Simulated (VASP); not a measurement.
Set up this calculation in VASP 6.6.1, as the native input.

| Item | Value |
| --- | --- |
| Task | relaxation of cell and atoms |
| Functional | PBE |
| Potentials or basis | VASP PAW PBE potentials, release 64 (Al, As) |
| Cutoff | 500 eV |
| k mesh | 3 × 3 × 3 |
| Occupations | gaussian, width 0.2 eV |
| Spin | no spin polarisation |
| Dipole correction | no |
| Further INCAR settings | ALGO = Normal; EDIFF = 1e-07; IBRION = 2; EDIFFG = -0.08; NSW = 36; ISIF = 3 |

The structure of AlAs5 lies in POSCAR:

```
AlAs5
1.0
    6.0735559200      0.0000000000      0.0000000000
   -3.0367779600      5.2598537200      0.0000000000
    0.0000000000      0.0000000000      5.6331471400
Al As
1 5
Direct
    0.0000000000      0.0000000000      0.5000000000
    0.3333333300      0.6666666700      0.5000000000
    0.0000000000      0.6781889800      0.0000000000
    0.6781889800      0.0000000000      0.0000000000
    0.3218110200      0.3218110200      0.0000000000
    0.6666666700      0.3333333300      0.5000000000
```

The cell was generated, and may not be a known phase.

One way to write it, as run:

INCAR

```
PREC = Accurate
ENCUT = 500
EDIFF = 1E-7
ISMEAR = 0
SIGMA = 0.2
LREAL = False
LASPH = True
NELM = 120
ALGO = Normal
ISIF = 3
LWAVE = False
LCHARG = False
GGA = PE
IBRION = 2
NSW = 36
EDIFFG = -0.08
GGA_COMPAT = False
NELMIN = 4
```

KPOINTS

```
Automatic mesh
0
Gamma
  3 3 3
```

Potentials or basis: VASP PAW PBE potentials, release 64 (Al, As).

The run is started by

```sh
$ cat potpaw_PBE.64/Al/POTCAR potpaw_PBE.64/As/POTCAR > POTCAR
$ mpirun -np 1 vasp_std > vasp.out
```

It gave:

```yaml
Relaxed_volume: 19.19 Å³/atom
Relaxed_cell: a = 5.100 Å, b = 5.100 Å, c = 5.112 Å, α = 90.00°, β = 90.00°, γ = 120.00°
Space_group_after_relaxing_to_0.1_Å: P-62m (No. 189)
Energy_gained_by_relaxing: 775.9 meV/atom
Ionic_steps: 11
Pressure_after_relaxing: -0.2 GPa
Largest_force_after_relaxing: 0.042 eV/Å
```

Caveat: the k points lie up to 0.47 Å⁻¹ apart in the final cell; the volume moved by over 15 % at a fixed basis, so the end points are rough; the highest band isn't always empty, so the run may have too few bands; the relaxation stopped at a loose force limit of 0.08 eV/Å, so its end isn't a converged minimum.

It took 6.5 min on 1 thread of Intel(R) Xeon(R) Processor (Emerald Rapids), with other jobs on the host, peak memory 0.31 GiB.

A closer look at the VASP input:

The output of the VASP run above holds a warning:

```
Your highest band is occupied at some k-points! Unless you are
performing a calculation for an insulator or semiconductor, without
unoccupied bands, you have included TOO FEW BANDS!! Please increase
the parameter NBANDS in file INCAR to ensure that the highest band
is unoccupied at all k-points. It is always recommended to include
a few unoccupied bands to accelerate the convergence of
molecular-dynamics runs (even for insulators or semiconductors),
since the presence of unoccupied bands improves wavefunction
prediction and helps to suppress 'band-crossings'.
```

With 18 bands the highest one wasn't always empty. A run without an empty band can't tell whether further states should be occupied, and if they should, its results are off.

So the calculation was run again with this line in the INCAR, and nothing else changed:

```
NBANDS = 26
```

The warning no longer appears.

|  | first run | second run |
| --- | --- | --- |
| relaxed volume per atom (Å³) | 19.19 | 19.20 |
| relaxed length of the first cell vector (Å) | 5.100 | 5.101 |
| relaxed length of the third cell vector (Å) | 5.112 | 5.112 |

Here the values hardly move, which could only be known by checking.

Both runs used VASP 6.6.1, the later one in a build with local bug fixes. The second took 174 s on one core of an Intel Xeon 6975P-C, on a shared host.
